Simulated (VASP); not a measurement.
# GaN (Fm-3m) in VASP: G0W0 quasiparticle levels with PBE

Aim: the G0W0 quasiparticle levels of GaN with PBE.

All numbers are computed with VASP 6.6.1; they aren't measurements. Logs are shortened: lines on timing, memory, paths and dates and some standing lists are left out, and cuts for length are marked.

### Step 1. The cell of the first run

The structure is cubic, space group Fm-3m (No. 225). Conventional cell: a = 4.217 Å, b = 4.217 Å, c = 4.217 Å, α = 90.00°, β = 90.00°, γ = 90.00°. Within 2.8 Å of Ga (site symmetry m-3m) lie 6 N at 2.11 Å. N (site symmetry m-3m) has 6 Ga at 2.11 Å within 2.8 Å.

### Step 2. G0W0 quasiparticle levels, PBE

POSCAR reads:

```
GaN
1.0
    0.0000000000      2.1085153689      2.1085153689
    2.1085153689      0.0000000000      2.1085153689
    2.1085153689      2.1085153689      0.0000000000
Ga N
1 1
Direct
    0.5000000000      0.5000000000      0.5000000000
    0.0000000000      0.0000000000      0.0000000000
```

INCAR.step1 reads:

```
SYSTEM = GaN
ALGO = Normal
EDIFF = 1E-8
ENCUT = 500
GGA = PE
ISMEAR = 0
LASPH = .True.
LCHARG = .False.
LREAL = .False.
LWAVE = .True.
NELM = 100
PREC = Accurate
SIGMA = 0.01
```

INCAR.step2 reads:

```
SYSTEM = GaN
ALGO = Exact
EDIFF = 1E-8
ENCUT = 500
GGA = PE
ISMEAR = 0
ISTART = 1
LASPH = .True.
LCHARG = .False.
LOPTICS = .True.
LREAL = .False.
LWAVE = .True.
NBANDS = 129
NELM = 1
PREC = Accurate
SIGMA = 0.01
```

INCAR.step3 reads:

```
SYSTEM = GaN
ALGO = EVGW0
EDIFF = 1E-8
ENCUT = 500
ENCUTGW = 150.0
GGA = PE
ISMEAR = 0
ISTART = 1
LASPH = .True.
LCHARG = .False.
LREAL = .False.
LWAVE = .False.
NBANDS = 129
NBANDSGW = 17
NELMGW = 1
NOMEGA = 48
PREC = Accurate
PRECFOCK = Fast
SIGMA = 0.01
```

KPOINTS reads:

```
k-points
0
Gamma
  4 4 4
  0 0 0
```

Potentials or basis: VASP PAW PBE potentials, release 64 (Ga_d_GW, N_GW).

The run is started by

```
$ cat potpaw_PBE.64/Ga_d_GW/POTCAR potpaw_PBE.64/N_GW/POTCAR > POTCAR
$ cp INCAR.step1 INCAR
$ mpirun -np 1 vasp_std > vasp.out
$ cp INCAR.step2 INCAR
$ mpirun -np 1 vasp_std > vasp.out
$ cp INCAR.step3 INCAR
$ mpirun -np 1 vasp_std > vasp.out
```

OUTCAR:

```text
SYSTEM = GaN
   EDIFF = 1E-8
   ENCUT = 500
   ENCUTGW = 150.0
   GGA = PE
   ISMEAR = 0
   ISTART = 1
   LASPH = .True.
   LREAL = .False.
   NELMGW = 1
   PREC = Accurate
   PRECFOCK = Fast

 ion  position               nearest neighbor table
   1  0.500  0.500  0.500-   2 2.11   2 2.11   2 2.11   2 2.11   2 2.11   2 2.11
   2  0.000  0.000  0.000-   1 2.11   1 2.11   1 2.11   1 2.11   1 2.11   1 2.11

  LATTYP: Found a face centered cubic cell.
 ALAT       =     4.2170307378

  Lattice vectors:

 A1 = (   0.0000000000,   2.1085153689,   2.1085153689)
 A2 = (   2.1085153689,   0.0000000000,   2.1085153689)
 A3 = (   2.1085153689,   2.1085153689,   0.0000000000)

Analysis of symmetry for initial positions (statically):
=====================================================================
 Subroutine PRICEL returns:
 Original cell was already a primitive cell.

 Routine SETGRP: Setting up the symmetry group for a
 face centered cubic supercell.

 Subroutine GETGRP returns: Found 48 space group operations
 (whereof 48 operations were pure point group operations)
 out of a pool of 48 trial point group operations.

The static configuration has the point symmetry O_h .

Analysis of symmetry for dynamics (positions and initial velocities):
=====================================================================
 Subroutine PRICEL returns:
 Original cell was already a primitive cell.

 Routine SETGRP: Setting up the symmetry group for a
 face centered cubic supercell.

 Subroutine GETGRP returns: Found 48 space group operations
 (whereof 48 operations were pure point group operations)
 out of a pool of 48 trial point group operations.

The dynamic configuration has the point symmetry O_h .

 Subroutine INISYM returns: Found 48 space group operations
 (whereof 48 operations are pure point group operations),
 and found     1 'primitive' translations

----------------------------------------------------------------------------------------

                                     Primitive cell

  volume of cell :      18.7482

  direct lattice vectors                    reciprocal lattice vectors
     0.000000000  2.108515369  2.108515369    -0.237133676  0.237133676  0.237133676
     2.108515369  0.000000000  2.108515369     0.237133676 -0.237133676  0.237133676
     2.108515369  2.108515369  0.000000000     0.237133676  0.237133676 -0.237133676

  length of vectors
     2.981891031  2.981891031  2.981891031     0.410727575  0.410727575  0.410727575

  position of ions in fractional coordinates (direct lattice)
     0.500000000  0.500000000  0.500000000
     0.000000000  0.000000000  0.000000000

  ion indices of the primitive-cell ions
   primitive index   ion index
                 1           1
                 2           2

----------------------------------------------------------------------------------------

 KPOINTS: k-points

Automatic generation of k-mesh.
 Grid dimensions read from file:
 generate k-points for:    4    4    4

 Generating k-lattice:

  Cartesian coordinates                     Fractional coordinates (reciprocal lattice)
    -0.059283419  0.059283419  0.059283419     0.250000000  0.000000000  0.000000000
     0.059283419 -0.059283419  0.059283419     0.000000000  0.250000000  0.000000000
     0.059283419  0.059283419 -0.059283419     0.000000000  0.000000000  0.250000000

  Length of vectors
     0.102681894  0.102681894  0.102681894

  Shift w.r.t. Gamma in fractional coordinates (k-lattice)
     0.000000000  0.000000000  0.000000000

 Subroutine IBZKPT returns following result:
 ===========================================

 Found      8 irreducible k-points:

 Following reciprocal coordinates:
            Coordinates               Weight
  0.000000  0.000000  0.000000      1.000000
  0.250000  0.000000  0.000000      8.000000
  0.500000  0.000000  0.000000      4.000000
  0.250000  0.250000  0.000000      6.000000
  0.500000  0.250000  0.000000     24.000000
 -0.250000  0.250000  0.000000     12.000000
  0.500000  0.500000  0.000000      3.000000
 -0.250000  0.500000  0.250000      6.000000
   k-points           NKPTS =      8   k-points in BZ     NKDIM =     64   number of bands    NBANDS=    129
   number of dos      NEDOS =    301   number of ions     NIONS =      2
   total plane-waves  NPLWV =  13824
   dimension x,y,z NGX =    24 NGY =   24 NGZ =   24
   dimension x,y,z NGXF=    48 NGYF=   48 NGZF=   48
   ions per type =               1   1
   NGX,Y,Z   is equivalent  to a cutoff of  13.38, 13.38, 13.38 a.u.
   NGXF,Y,Z  is equivalent  to a cutoff of  26.76, 26.76, 26.76 a.u.
 SYSTEM =  GaN
   PREC   = accura    normal or accurate (medium, high low for compatibility)
   ISTART =      1    job   : 0-new  1-cont  2-samecut
   ICHARG =      0    charge: 1-file 2-atom 10-const
   ISPIN  =      1    spin polarized calculation?
   LNONCOLLINEAR =      F non collinear calculations
   LSORBIT =      F    spin-orbit coupling
   LASPH  =      T    aspherical Exc in radial PAW
   ENCUT  =  500.0 eV  36.75 Ry    6.06 a.u.   5.44  5.44  5.44*2*pi/ulx,y,z
   NELM   =     60;   NELMIN=  2; NELMDL=  0     # of ELM steps
   EDIFF  = 0.1E-07   stopping-criterion for ELM
   LREAL  =      F    real-space projection
   EDIFFG = 0.1E-06   stopping-criterion for IOM
   NSW    =      0    number of steps for IOM
   IBRION =     -1    ionic relax: 0-MD 1-quasi-New 2-CG
   NFREE  =      0    steps in history (QN), initial steepest desc. (CG)
   ISIF   =      0    stress and relaxation
   ISYM   =      3    0-nonsym 1-usesym 2-fastsym
   POTIM  = 0.5000    time-step for ionic-motion
   TEBEG  =    0.0;   TEEND  =   0.0 temperature during run
   PSTRESS=    0.0 pullay stress
   NELECT =      18.0000    total number of electrons
   NUPDOWN=      -1.0000    fix difference up-down
   EMIN   =  10.00;   EMAX   =-10.00  energy-range for DOS
   EFERMI =   0.00;   METHOD = LEGACY
   ISMEAR =     0;   SIGMA  =   0.01  broadening in eV -4-tet -1-fermi 0-gaus
   EFERMI_NEDOS =   21; number of points for ismear=-14 and -15
   IALGO  =     38    algorithm
   IMIX   =      4    mixing-type and parameters
     AMIX     =   0.40;   BMIX     =  1.00
     AMIX_MAG =   1.60;   BMIX_MAG =  1.00
  volume/ion in A,a.u.               =       9.37        63.26
  Fermi-wavevector in a.u.,A,eV,Ry     =   1.615024  3.051952 35.488097  2.608302
  Thomas-Fermi vector in A             =   2.709838
   LORBIT       =      0    0 simple, 1 ext, 2 COOP (PROOUT), +10 PAW based schemes
   GGA     = PE    functional components
   LHFCALC =     T    Hartree Fock is set to
   PRECFOCK=fast      Normal, Fast or Accurate (Low or Medium for compatibility)
   ENCUT4O =  -1.0   cutoff for four orbital integrals eV
   NKREDX  =     1    reduce k-point grid by
   NKREDY  =     1    reduce k-point grid by
   NKREDZ  =     1    reduce k-point grid by
   AEXX    =    1.0000 exact exchange contribution
   HFSCREEN=    0.0000 screening length (either q_TF or 0.3 A-1)
   HFSCREENC=   0.0000 screening length for correlation (either q_TF or 0.3 A-1)
   ENCUTFOCK=  -1.0 apply spherical cutoff to Coloumb kernel
   IVDW    =     0    specifies the selected vdW correction
   LEPSILON=     F    determine dielectric tensor
   LRPA    =     F    only Hartree local field effects (RPA)
   LRPAFORCE           =     F    calculate RPA forces
   ENCUTGW             = 150.0    cutoff for response function in eV
   ENCUTGWSOFT         = 120.0    soft cutoff for Coulomb kernel in GW response function in eV
   ENCUTLF             =  -1.0    cutoff for local field effects
   NELMGW              =     1    number of iterations in solving QP/BSE equation
   NELMHF              =     1    number of iterations in the inner HF iteration
   NKREDLFX            =     1    NKREDLFY  =   1   NKREDLFZ  =   1
 non-spin polarized calculation
 Gauss-broadening in eV      SIGMA  =   0.01
  energy-cutoff  :      500.00
  volume of cell :       18.75
 maximum number of plane-waves:       531
 NGX is ok and might be reduce to    24
  NGX = 12; NGY = 12; NGZ = 12
   NGX = 11   NGY = 11   NGZ = 11
 maximum number of plane-waves:        84

 QP shifts <psi_nk| G(iteration)W_0 |psi_nk>: iteration 1
 for sc-GW calculations column KS-energies equals QP-energies in previous step
 and V_xc(KS)=  KS-energies - (<T + V_ion + V_H > + <T+V_H+V_ion>^1  + <V_x>^1)

 k-point   1 :       0.0000    0.0000    0.0000
  band No.  KS-energies  QP-energies   sigma(KS)   V_xc(KS)     V^pw_x(r,r')   Z            occupation Imag(sigma)

      1      -9.5544     -10.5833     -15.9826     -14.5245     -24.3765       0.7056       2.0000       1.4154
      2      -6.3393      -9.1215     -25.4371     -21.6467     -34.9668       0.7340       2.0000       0.2229
      3      -6.3393      -9.1215     -25.4371     -21.6467     -34.9668       0.7340       2.0000       0.2229
      4      -6.3393      -9.1215     -25.4371     -21.6467     -34.9668       0.7340       2.0000       0.2229
      5      -6.2413      -9.0713     -25.7081     -21.8506     -35.4549       0.7336       2.0000       0.2686
      6      -6.2413      -9.0713     -25.7081     -21.8506     -35.4549       0.7336       2.0000       0.2686
[... 9 lines left out ...]
     16      23.6729      24.2530     -11.9794     -12.7378      -4.4880       0.7650       0.0000      -0.5536
     17      23.8790      23.9340      -9.1783      -9.2482      -2.5327       0.7873       0.0000      -0.3353

 k-point   2 :       0.2500    0.0000    0.0000
  band No.  KS-energies  QP-energies   sigma(KS)   V_xc(KS)     V^pw_x(r,r')   Z            occupation Imag(sigma)

      1      -8.3847      -9.3818     -16.3576     -14.9292     -24.5265       0.6980       2.0000       1.2733
      2      -6.3820      -9.1636     -25.4315     -21.6360     -35.0931       0.7329       2.0000       0.2682
      3      -6.3820      -9.1636     -25.4315     -21.6360     -35.0931       0.7329       2.0000       0.2682
      4      -6.3769      -9.1263     -25.2332     -21.4859     -34.7245       0.7337       2.0000       0.2411
      5      -6.2102      -9.0207     -25.6491     -21.8260     -35.2711       0.7351       2.0000       0.2378
      6      -6.2102      -9.0207     -25.6491     -21.8260     -35.2711       0.7351       2.0000       0.2378
[... 9 lines left out ...]
     16      25.5406      25.9506     -11.9105     -12.4258      -5.5174       0.7956       0.0000      -0.4335
     17      32.5216      32.9080     -10.5891     -11.0694      -3.2064       0.8044       0.0000      -0.9777

 k-point   3 :       0.5000    0.0000    0.0000
  band No.  KS-energies  QP-energies   sigma(KS)   V_xc(KS)     V^pw_x(r,r')   Z            occupation Imag(sigma)
[... 85 lines left out ...]
      1      -8.0413      -9.9849     -21.7588     -18.9880     -31.1083       0.7015       2.0000       0.6846
      2      -6.5220      -9.2667     -25.1077     -21.3609     -34.5773       0.7326       2.0000       0.2307
      3      -6.1286      -8.9667     -25.8391     -21.9726     -35.6123       0.7340       2.0000       0.2677
      4      -6.0539      -8.8620     -25.7971     -21.9804     -35.3885       0.7357       2.0000       0.2193
      5      -6.0539      -8.8620     -25.7971     -21.9804     -35.3885       0.7357       2.0000       0.2193
      6      -3.2238      -4.9250     -22.2611     -19.9705     -30.5250       0.7427       2.0000       0.5718
[... 9 lines left out ...]
     16      35.1824      36.1320     -13.5362     -14.6849      -6.5868       0.8267       0.0000      -1.1813
     17      37.1527      37.7338     -10.1279     -10.8366      -2.6896       0.8200       0.0000      -1.0781

 k-point   8 :      -0.2500    0.5000    0.2500
  band No.  KS-energies  QP-energies   sigma(KS)   V_xc(KS)     V^pw_x(r,r')   Z            occupation Imag(sigma)

      1      -7.7083      -9.7294     -22.1349     -19.2825     -31.4797       0.7086       2.0000       0.6464
      2      -6.3318      -9.0913     -25.3059     -21.5467     -34.8067       0.7341       2.0000       0.2336
      3      -6.3318      -9.0913     -25.3059     -21.5467     -34.8067       0.7341       2.0000       0.2336
      4      -6.3150      -9.0934     -25.5010     -21.7032     -35.2414       0.7316       2.0000       0.2932
      5      -6.0538      -8.8634     -25.7987     -21.9805     -35.3906       0.7358       2.0000       0.2188
      6      -3.4507      -5.0975     -22.0654     -19.8340     -30.3625       0.7380       2.0000       0.5985
[... 9 lines left out ...]
     16      35.0817      35.9966     -13.3296     -14.4328      -5.9185       0.8292       0.0000      -1.4201
     17      37.5524      38.4899     -13.1508     -14.2965      -4.6380       0.8183       0.0000      -1.8502
```

Wall time 1.8 min (1 thread of Intel Xeon 8259CL, shared host); peak memory 0.22 GiB.

Results:

| Quantity | Value |
| --- | --- |
| Quasiparticle gap | 1.60 eV |
| Least direct quasiparticle gap | 3.80 eV |
| Band gap of the starting levels on the mesh | 0.72 eV |
| Least direct gap of the starting levels on the mesh | 2.80 eV |

Caveat: the k points lie up to 0.65 Å⁻¹ apart; screening cutoff and mesh are small and nothing is extrapolated, so the quasiparticle values aren't converged.

A closer look at the VASP input:

The output of the VASP run above holds a warning:

```
Automatic setting of frequency mesh for GW failed. Frequency mesh
properly not suitable for determining QP energies. Consider
increasing number of kpoints.
```

The frequency grid, with NOMEGA = 48 and OMEGAMAX left to VASP, is too coarse for a Kohn–Sham gap of 0.72 eV. The warning speaks of k-points, but it appears when OMEGAMAX/NOMEGA is more than about half the Kohn–Sham gap, and a denser frequency grid ends it on the same k mesh.

So the calculation was run again with these lines in the INCAR, and nothing else changed:

```
NOMEGA = 96
OMEGAMAX = 30
```

The warning no longer appears. A third run, with NOMEGA = 192, tests whether that is enough.

|  | first run | second run | third run |
| --- | --- | --- | --- |
| quasiparticle gap (eV) | 1.60 | 1.59 | 1.59 |
| least direct quasiparticle gap (eV) | 3.80 | 3.77 | 3.76 |

Here the coarse grid did little harm: the three values of the gap lie within 0.01 eV, and those of the direct gap within 0.04 eV. That could only be known by checking. The k mesh, the bands and the response cutoff are unchanged, so this says nothing about their convergence.

All runs used VASP 6.6.1, the later ones in a build with local bug fixes that don't change this comparison. The second took 50 s on one core of an Intel Xeon 6975P-C, on a shared host.
